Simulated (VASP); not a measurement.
HfTi9: single point with PBE

System: HfTi9.

```
Ti Hf
1.0
     7.21230    0.37302    0.23206
     0.37302    7.20342   -0.03351
     0.23206   -0.03351    7.41168
Ti Hf
18 2
Direct
  0.53934 0.43171 0.61722
  0.82990 0.71931 0.69968
  0.09764 0.67237 0.09845
  0.74204 0.38658 0.86134
  0.92668 0.93962 0.32803
  0.94712 0.08249 0.94711
  0.57973 0.03916 0.78546
  0.50995 0.83253 0.42664
  0.45583 0.49595 0.11055
  0.02689 0.32188 0.20643
  0.21299 0.30782 0.81241
  0.72476 0.82861 0.09018
  0.14712 0.94764 0.64961
  0.80298 0.50039 0.28686
  0.44735 0.71766 0.81326
  0.65489 0.16245 0.20451
  0.20366 0.59056 0.52984
  0.90665 0.26162 0.57455
  0.29439 0.96453 0.05831
  0.26215 0.17819 0.44617
```

```json
{
 "Program": "VASP 6.6.1",
 "Task": "single point",
 "Functional": "PBE",
 "Potentials or basis": "VASP PAW PBE potentials, release 64 (Ti_sv, Hf_pv)",
 "Cutoff": "400 eV",
 "k mesh": "1 × 1 × 1, shifted",
 "Occupations": "fermi-dirac, width 0.2499 eV",
 "Spin": "no spin polarisation"
}
```

```json
{
 "Pressure": "0.2 GPa",
 "Largest force": "3.282 eV/Å"
}
```

Forces on the atoms (eV/Å):
```
Ti  -0.803 -0.334 -1.931
Ti   0.373 -0.073 -0.306
Ti  -0.031 -0.745 -0.841
Ti   0.902  0.504  2.645
Ti   0.834  0.235  1.258
Ti  -0.824 -0.994 -0.034
Ti   0.581  1.274 -0.820
Ti   0.238 -0.571  0.254
Ti  -0.782 -0.214  0.618
Ti   1.960 -1.163 -1.328
Ti   0.257  0.726  0.802
Ti  -1.286 -1.543 -1.404
Ti  -0.042 -1.475  1.576
Ti  -2.048  2.422  0.845
Ti  -0.230 -0.365 -0.667
Ti  -1.183  0.673  0.320
Ti  -0.609 -0.543 -1.158
Ti  -0.220 -0.325 -0.070
Hf   0.718  1.330  1.711
Hf   2.192  1.183 -1.471
```

Stress tensor (GPa, compression positive):
```
 0.14 -3.07 -1.57
-3.07  2.24  0.04
-1.57  0.04 -1.85
```

Levels at points of the mesh, in eV from the Fermi level:
| k point | band 116 | band 117 | band 118 | band 119 | band 120 | band 121 |
| --- | --- | --- | --- | --- | --- | --- |
| (0.25, 0.25, 0.25) | -0.14 | -0.09 | -0.03 | 0.03 | 0.10 | 0.12 |

Run time: 2.4 min on 1 thread of AMD EPYC 9R45 96-Core Processor (Zen 5), on a shared host, peak memory 0.31 GiB.

Caveat: the highest band isn't always empty, so the run may have too few bands; atoms lie so close that the PAW spheres overlap strongly, which falsifies energies and pressures; the atoms stand as in a frame of molecular dynamics; spin-orbit coupling is left out, which moves the levels of the heavy elements.

A closer look at the VASP input:

There is a warning in the output of the VASP run above:

```
Your highest band is occupied at some k-points! Unless you are
performing a calculation for an insulator or semiconductor, without
unoccupied bands, you have included TOO FEW BANDS!! Please increase
the parameter NBANDS in file INCAR to ensure that the highest band
is unoccupied at all k-points. It is always recommended to include
a few unoccupied bands to accelerate the convergence of
molecular-dynamics runs (even for insulators or semiconductors),
since the presence of unoccupied bands improves wavefunction
prediction and helps to suppress 'band-crossings'.
```

With 134 bands the highest one wasn't always empty. A run without an empty band can't tell whether further states should be occupied, and if they should, its results are off.

So the calculation was run again with this line in the INCAR, and nothing else changed:

```
NBANDS = 188
```

The warning no longer appears.

|  | first run | second run |
| --- | --- | --- |
| energy per atom, σ → 0 (eV) | -7.6128 | -7.6096 |
| largest force on an atom (eV/Å) | 3.282 | 3.287 |

With the change the energy per atom rises by 0.0032 eV. As far as this setting goes, the second run's values are the better ones. The other settings and the input cell are as before, and weren't tested.

Both runs used VASP 6.6.1, the later one in a build with local bug fixes that don't change this comparison. The second took 143 s on one core of an Intel Xeon 6975P-C, on a shared host.

Launch command:

```sh
cat potpaw_PBE.64/Ti_sv/POTCAR potpaw_PBE.64/Hf_pv/POTCAR > POTCAR
mpirun -np 1 vasp_std > vasp.out
```
